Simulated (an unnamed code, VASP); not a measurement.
# Cross-check of PtSe2 between VASP and the unnamed code, part 3 of 3

Aim: how closely do two programs agree when they are given the same cell, functional and k mesh? The cell is taken from a series of runs on this material, whose earlier steps may have relaxed, scaled, displaced or heated it; both programs get it as it stands.

VASP 6.6.1 and the unnamed code.

So far: The starting structure; the unnamed code: zone-centre phonons, PBE, pair 1; VASP: zone-centre phonons, PBE, pair 1; Differences.

## Step 5: VASP: zone-centre phonons, PBE, pair 2

Level of this step: PBE; plane waves and PAW (Pt, Se) (VASP).

Second derivatives magnify differences that forces hide, and they need a tight electronic threshold.

INCAR

```
SYSTEM = PtSe2
PREC = Accurate
ENCUT = 500
EDIFF = 1E-08
NELM = 120
ISMEAR = 0
SIGMA = 0.01
LREAL = .FALSE.
ALGO = Normal
GGA = PE
NBANDS = 17
LASPH = .TRUE.
LORBIT = 11
LWAVE = .FALSE.
LCHARG = .FALSE.
ISIF = 2
LDIPOL = .TRUE.
IDIPOL = 3
DIPOL = 0.5 0.5 0.334
LVHAR = .TRUE.
IBRION = 8
GGA_COMPAT = .FALSE.
EFERMI = MIDGAP
NELMDL = -8
KPAR = 2
```

POSCAR

```
PtSe2
1.0
    3.7481554773      0.0000000000      0.0000000000
   -1.8740777386      3.1486179248      0.0000000000
    0.0000000000      0.0000000000     29.9272000000
Pt Se
1 2
Direct
    0.0000000000      0.0000000000      0.3341441899
    0.3368380605      0.6736761210      0.3789159243
    0.6631619395      0.3263238790      0.2893724555
```

KPOINTS

```
Automatic mesh
0
Gamma
9 9 1
0 0 0
```

PAW data sets: Pt and Se (PBE family, release 64).

Started as:

```sh
mpirun -np 2 vasp_std
```

Numbers of over 12 decimals in the logs are rounded to 6 here.

The program printed:

```text
[... set-up lines as in an earlier step ...]
 entering main loop
       N       E                     dE             d eps       ncg     rms          rms(c)
DAV:   1     0.173651651588E+03    0.17365E+03   -0.65883E+03   850   0.872E+02
DAV:   2     0.401605014408E+01   -0.16964E+03   -0.16135E+03  1471   0.156E+02
DAV:   3    -0.148264833500E+02   -0.18843E+02   -0.18741E+02  1066   0.676E+01
DAV:   4    -0.151153345605E+02   -0.28885E+00   -0.28825E+00  1144   0.992E+00
[...]
DAV:  31    -0.142713949083E+02   -0.73034E-07   -0.38850E-13   859   0.843E-05    0.391E-05
DAV:  32    -0.142713949211E+02   -0.12808E-07    0.67211E-10   893   0.507E-05    0.774E-05
DAV:  33    -0.142713949290E+02   -0.78635E-08    0.61220E-10   756   0.534E-05
   1 F= -.14271395E+02 E0= -.14271395E+02  d E =0.000000E+00
 Linear response reoptimize wavefunctions to high precision
DAV:   1    -0.142713949317E+02   -0.26728E-08    0.75831E-10   858   0.173E-05
DAV:   2    -0.142713949317E+02   -0.22737E-10    0.76825E-10   881   0.520E-06
 Linear response DOF=           6
 Linear response progress:
[...]
RMM:  10    -0.746303137261E-01    0.51078E-07   -0.15996E-08  1540   0.887E-05    0.929E-06
RMM:  11    -0.746303281477E-01   -0.14422E-07   -0.27238E-08  1577   0.301E-05    0.490E-06
RMM:  12    -0.746303378712E-01   -0.97235E-08   -0.47048E-08  1548   0.210E-05    0.315E-06
 first order change of Fermi-energy   0.60524E+00
 force on displaced ion       2 direction 2 :  -0.000  -8.381  -0.103
 Linear response progress:
  Degree of freedom:   6/  6
       N       E                     dE             d eps       ncg     rms          rms(c)
RMM:   1    -0.123713742428E+00   -0.12371E+00    0.14221E-02  2312   0.158E+00
RMM:   2    -0.112017969638E+00    0.11696E-01   -0.48607E-03  1486   0.416E-01    0.252E-01
RMM:   3    -0.110561247244E+00    0.14567E-02   -0.16272E-02  1556   0.456E-01    0.248E-01
RMM:   4    -0.107659202321E+00    0.29020E-02   -0.22403E-03  1484   0.194E-01    0.892E-02
[...]
RMM:  23    -0.108017917026E+00   -0.50352E-07    0.16906E-09  1438   0.183E-05    0.316E-07
RMM:  24    -0.108017951474E+00   -0.34448E-07    0.14015E-09  1470   0.182E-05    0.171E-07
RMM:  25    -0.108017958218E+00   -0.67439E-08    0.14196E-09  1387   0.178E-05    0.901E-08
 first order change of Fermi-energy   0.27494E+00
 force on displaced ion       2 direction 3 :  -0.000  -0.113 -10.069
 Linear response finished
```

Hardware: 2 MPI ranks of Intel Xeon 6975P-C (Granite Rapids), shared host.

Parts of OUTCAR (step 5):

```text
  Total        0.4446560      1.6039022     -0.0150792      0.0000000      0.0002206      0.0000000
  in kB        2.0171168      7.2758681     -0.0684045      0.0000000      0.0010007      0.0000000
  external PRESSURE =       3.0748601 kB  Pullay stress =       0.0000000 kB

 POSITION                                       TOTAL-FORCE (eV/Angst)
 -----------------------------------------------------------------------------------
      0.00000      0.00000     10.00000         0.000000      0.000000      0.000000
      0.00000      2.12115     11.33989         0.000000      0.000007     -0.000460
      1.87408      1.02747      8.66011        -0.000000     -0.000007      0.000460
 -----------------------------------------------------------------------------------
    total drift:                               -0.000000      0.000002     -0.000028

[... 1 part as in an earlier step ...]

[... 1 further part left out ...]
```

## Step 6: unnamed code: zone-centre phonons, PBE, pair 2

The same cell, functional and mesh now go to the unnamed code, which takes its cutoff from its data sets.

The cell is taken from a series of runs on this material, whose earlier steps may have relaxed, scaled, displaced or heated it; both programs get it as it stands.

input.yaml

```yaml
crystal:
  lattice:
    - [3.7481554773, 0.0, 0.0]
    - [-1.8740777386, 3.1486179248, 0.0]
    - [0.0, 0.0, 29.9272]
  atoms:
    - { symbol: Pt, position: [0.0, 0.0, 0.3341441899] }
    - { symbol: Se, position: [0.3368380605, 0.673676121, 0.3789159243] }
    - { symbol: Se, position: [0.6631619395, 0.326323879, 0.2893724555] }
  periodic: [true, true, false]
kpoints:
  mp_grid: { grid: [9, 9, 1] }
hamiltonian:
  xc: pbe
  pseudopotentials: { kind: paw, paw: { folder: soft_1 } }
scf:
  occupations: { method: fixed }
output:
  eigenvalues: true
phonons:
  method: dfpt
```

Started as:

```sh
dft run input.yaml --threads 4 --pin off --max-ram 16384MiB --backend cpu --events-out ev --progress --plain --runs-dir out
```

The program printed:

```text
[...]
Crystal: 3 atoms, lattice volume = 353.186 Å³
Basis set: ecut = 420 eV, 6877 PW (Γ), exchange–correlation on 54×54×432 points (8 copies of the dense FFT grid, shifted against one another)
Bands: 30, of which v1, the nominal top of the filled ones, is band 25 counted from 1 (24 counted from 0)
Symmetry: 4 space group operations
[...]
k-point 24: bands = [... 21 lower, -7.8947, -7.2630, -6.9463, -5.9481, -4.1419, -3.5170, 0.5423 (0.5423°), 0.9750, ... 1 higher]
  ° read free of the cell's end (the report's vacuum.weakly_bound_levels)
[...]
ASR residual: 1.946e-4 → 0.000e0 eV/Å²; symmetrization residual: 2.652e-5 eV/Å²
[...]
ASR residual per site (eV/Å²): 1.95e-4 5.28e-5 4.69e-5
  Γ frequencies (cm⁻¹): 0.00 0.00 0.00 169.95 173.02 199.98 218.17 222.21 225.00
[...]
[key lines of the parts left out:]
SCF converged after 11 iterations
Free energy (F): -23464.046126 eV
Fermi energy:    -5.495389 eV
```

Run time: 71 s. Hardware: 4 threads of Arm Neoverse V2, shared host; peak memory 1.4 GiB.

## Step 7: Side by side

What differs besides the data sets and the points named for the pairs above, as far as they apply: the data sets hold 50 valence electrons in the unnamed code (on its PAW soft_1 files) and 22 in VASP. Total energies have different zeros and are not compared.

The two programs side by side:

```
             quantity  unnamed  VASP  difference
optical mode 1 (cm⁻¹)   169.9  170.1     -0.10 %
optical mode 2 (cm⁻¹)   173.0  173.1     -0.05 %
optical mode 3 (cm⁻¹)   200.0  200.6     -0.30 %
optical mode 4 (cm⁻¹)   218.2  218.7     -0.23 %
optical mode 5 (cm⁻¹)   222.2  223.1     -0.38 %
optical mode 6 (cm⁻¹)   225.0  226.2     -0.54 %
```

Modes are paired by rising frequency, not by their patterns, so a pair may set unlike modes beside each other; they are those without the splitting of longitudinal modes. Where the cell holds vacuum, a pressure given here is an average over it and none of the material.

## Step 8: What came out

| Item | Value |
| --- | --- |
| r.m.s. difference of the optical zone-centre modes, each program's sorted by frequency (zone-centre phonons, PBE, pair 1) | 0.77 cm⁻¹ |
| difference in optical mode 6 (zone-centre phonons, PBE, pair 1) | -0.7 % |
| r.m.s. difference of the optical zone-centre modes, each program's sorted by frequency (zone-centre phonons, PBE, pair 2) | 0.69 cm⁻¹ |
| difference in optical mode 6 (zone-centre phonons, PBE, pair 2) | -0.5 % |

What this shows: The r.m.s. difference of the optical zone-centre modes, each program's sorted by frequency is 0.77 cm⁻¹ (zone-centre phonons, PBE, pair 1). The data sets hold unlike numbers of valence electrons (50 in the unnamed code and 22 in VASP), so part of the differences may come from the potentials. Among the rows given in per cent, the largest difference of the zone-centre phonons, PBE, pair 1 pair is in optical mode 6, -0.7 %. Among the rows given in per cent, the largest difference of the zone-centre phonons, PBE, pair 2 pair is in optical mode 6, -0.5 %. How closely two codes agree says nothing of how well the functional describes the real material.

## A check: the dipole correction in a response run

Step 3, named below, is in an earlier part.

The input of VASP's phonon run in step 5 combines linear response (IBRION = 8) with the dipole correction (LDIPOL). VASP doesn't warn of that, but in this version the combination can spoil the modes that move atoms along the normal.

The rerun leaves the dipole correction out. Changes to INCAR:

```diff
-LDIPOL = .TRUE.
-IDIPOL = 3
-DIPOL = 0.5 0.5 0.334
-LVHAR = .TRUE.
-KPAR = 2
+KPAR = 4
```

KPAR shares the k points among the ranks. The runs of the test:

| run | LDIPOL |
| --- | --- |
| first run | on |
| rerun | off |
| finite displacements | on |

The modes in cm⁻¹, with imaginary ones negative and each column sorted, so that a row need not be the same vibration throughout:

| no. | first run | rerun | finite displacements | unnamed code, unchanged |
| --- | --- | --- | --- | --- |
| 1 | -5.0 | 0.0 | 0.0 | 0.0 |
| 2 | 0.0 | 0.0 | 0.0 | 0.0 |
| 3 | 0.0 | 0.0 | 0.0 | 0.0 |
| 4 | 170.1 | 170.1 | 170.1 | 169.9 |
| 5 | 173.1 | 173.1 | 173.1 | 173.0 |
| 6 | 200.6 | 200.3 | 200.3 | 200.0 |
| 7 | 218.7 | 218.7 | 218.7 | 218.2 |
| 8 | 223.1 | 222.7 | 222.7 | 222.2 |
| 9 | 226.2 | 225.6 | 225.5 | 225.0 |

Finite displacements (IBRION = 6) are an independent check, and do work with the dipole correction. Row by row, the rerun and that check differ by at most 0.1 cm⁻¹. The first run was on 2 MPI ranks of Intel Xeon 6975P-C (Granite Rapids), shared host. The new runs used another build of VASP 6.6.1, on 4 MPI ranks of AMD EPYC (Zen 3) in a virtual machine, shared host.

Other runs of this study shared this setting, and were rerun too (modes are numbered from the lowest):

| run | quantity | first | rerun |
| --- | --- | --- | --- |
| PBE phonon run, first cell vector 3.636 Å (step 3) | mode 1 (cm⁻¹) | -5.0 | -0.1 |
|  | mode 9 (cm⁻¹) | 225.5 | 224.5 |

Row by row, the first run and the rerun differ by at most 5.0 cm⁻¹. Row by row, the rerun and the unnamed code differ by at most 0.6 cm⁻¹. The other numbers above are still those of the first settings.

[Lines on the potential files, build, host, timing and source positions are cut from VASP's logs without a mark.]

[Logs are printed without paths, hosts, clocks, repeated set-up lines and the standing remarks that a program may print on its own settings, such as how far it seeks lower states.]

[Hosts, paths, dates, database ids (printed as entryN), source tags and the programs' standing remarks are cut or masked in the printed files.]

[VASP runs that did not converge can be left out without a line of their own.]
